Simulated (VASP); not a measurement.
HgTe2:

```
Hg Te
1.0
     4.79400    0.00000    0.00000
     0.00000    4.79400    0.00000
     0.00000    0.00000    7.31469
Hg Te
2 4
Direct
  0.00000 0.50000 0.70000
  0.50000 0.00000 0.30000
  0.00000 0.00000 0.00000
  0.50000 0.50000 0.00000
  0.00000 0.50000 0.27000
  0.50000 0.00000 0.73000
```

```yaml
Program: VASP 6.6.1
Task: relaxation of cell and atoms
Functional: PBE
Potentials_or_basis: VASP PAW PBE potentials, release 64 (Hg, Te)
Cutoff: 600 eV
k_mesh: 4 × 4 × 4
Occupations: gaussian, width 0.1 eV
Spin: no spin polarisation
```

At the start: pressure 5.8 GPa; volume 28.02 Å³/atom.

Task: How do energy, volume and symmetry change on relaxing?

Result: Over 51 steps the energy falls by 391.0 meV/atom and the volume is 39.25 Å³/atom (+40.1 %); space group P4/nmm (No. 129, to 0.05 Å).

Step by step:
```csv
step,energy change (eV),largest force (eV/Å),pressure (GPa),volume (Å³)
1,0.0000,1.0841,5.77,168.11
3,-0.4455,0.2566,-0.57,191.06
5,-0.7484,0.5508,0.67,186.86
7,-0.9089,1.0839,0.28,195.52
9,-0.9281,1.3674,0.32,198.26
11,-1.0607,1.2346,-0.36,203.70
13,-1.1235,1.1345,-0.95,209.62
15,-1.3343,0.4002,-0.77,205.37
17,-1.3604,0.1374,-0.38,202.99
19,-1.3655,0.1207,-0.14,201.79
21,-1.3676,0.1223,0.19,200.28
23,-1.3751,0.1559,0.12,201.46
25,-1.3749,0.4907,-0.09,206.70
27,-1.3831,0.3376,0.01,204.19
29,-1.3940,0.3686,-0.09,205.54
31,-1.4297,0.3633,-0.50,211.01
33,-1.6223,0.5920,-1.25,233.51
35,-1.6365,0.4904,-1.51,237.72
37,-1.6549,0.4266,-1.61,239.47
39,-1.6841,0.4800,-2.04,247.40
41,-1.8123,0.5239,-1.80,244.85
43,-2.1567,0.7155,-0.17,233.35
45,-2.1829,0.7681,0.74,228.99
47,-2.3209,0.2472,0.00,235.82
49,-2.3280,0.1429,-0.11,237.91
51,-2.3458,0.0358,-0.14,235.52
```

Final structure:
```xyz
6
Lattice="6.1473 0.0000 0.0000 0.0000 6.1473 0.0000 0.0000 0.0000 6.2325" Properties=species:S:1:pos:R:3 pbc="T T T"
Hg    0.0000    3.0737    3.3646
Hg    3.0737    0.0000    2.8679
Te    6.1473    0.0000    0.0000
Te    3.0737    3.0737    0.0000
Te    0.0000    3.0737    0.2628
Te    3.0737    0.0000    5.9696
```

Caveat: the volume moved by over 15 % at a fixed basis, so the end points are rough.

Timing: the PBE cell relaxation behind this (6 atoms in its input) took 28 min (wall time) on one MPI rank of Intel Xeon 6975P-C (Granite Rapids). Launch command: `mpirun -np 1 vasp_std > vasp.out`. The host was shared with other jobs, which can slow a run.

Follow-up:

The output of the VASP run above holds a warning:

```
Your highest band is occupied at some k-points! Unless you are
performing a calculation for an insulator or semiconductor, without
unoccupied bands, you have included TOO FEW BANDS!! Please increase
the parameter NBANDS in file INCAR to ensure that the highest band [...]
```

With 28 bands the highest one wasn't always empty. A run without an empty band can't tell whether further states should be occupied, and if they should, its results are off.

So the calculation was run again with this line in the INCAR, and nothing else changed:

```
NBANDS = 40
```

The warning no longer appears.

|  | first run | second run |
| --- | --- | --- |
| relaxed volume per atom (Å³) | 39.25 | 39.14 |
| relaxed length of the first cell vector (Å) | 6.147 | 6.147 |
| relaxed length of the third cell vector (Å) | 6.232 | 6.215 |

Here the values hardly move, which could only be known by checking.

Both runs used VASP 6.6.1, the later one in a build with local bug fixes. The second took 77 min on one core of an Intel Xeon 6975P-C, on a shared host.
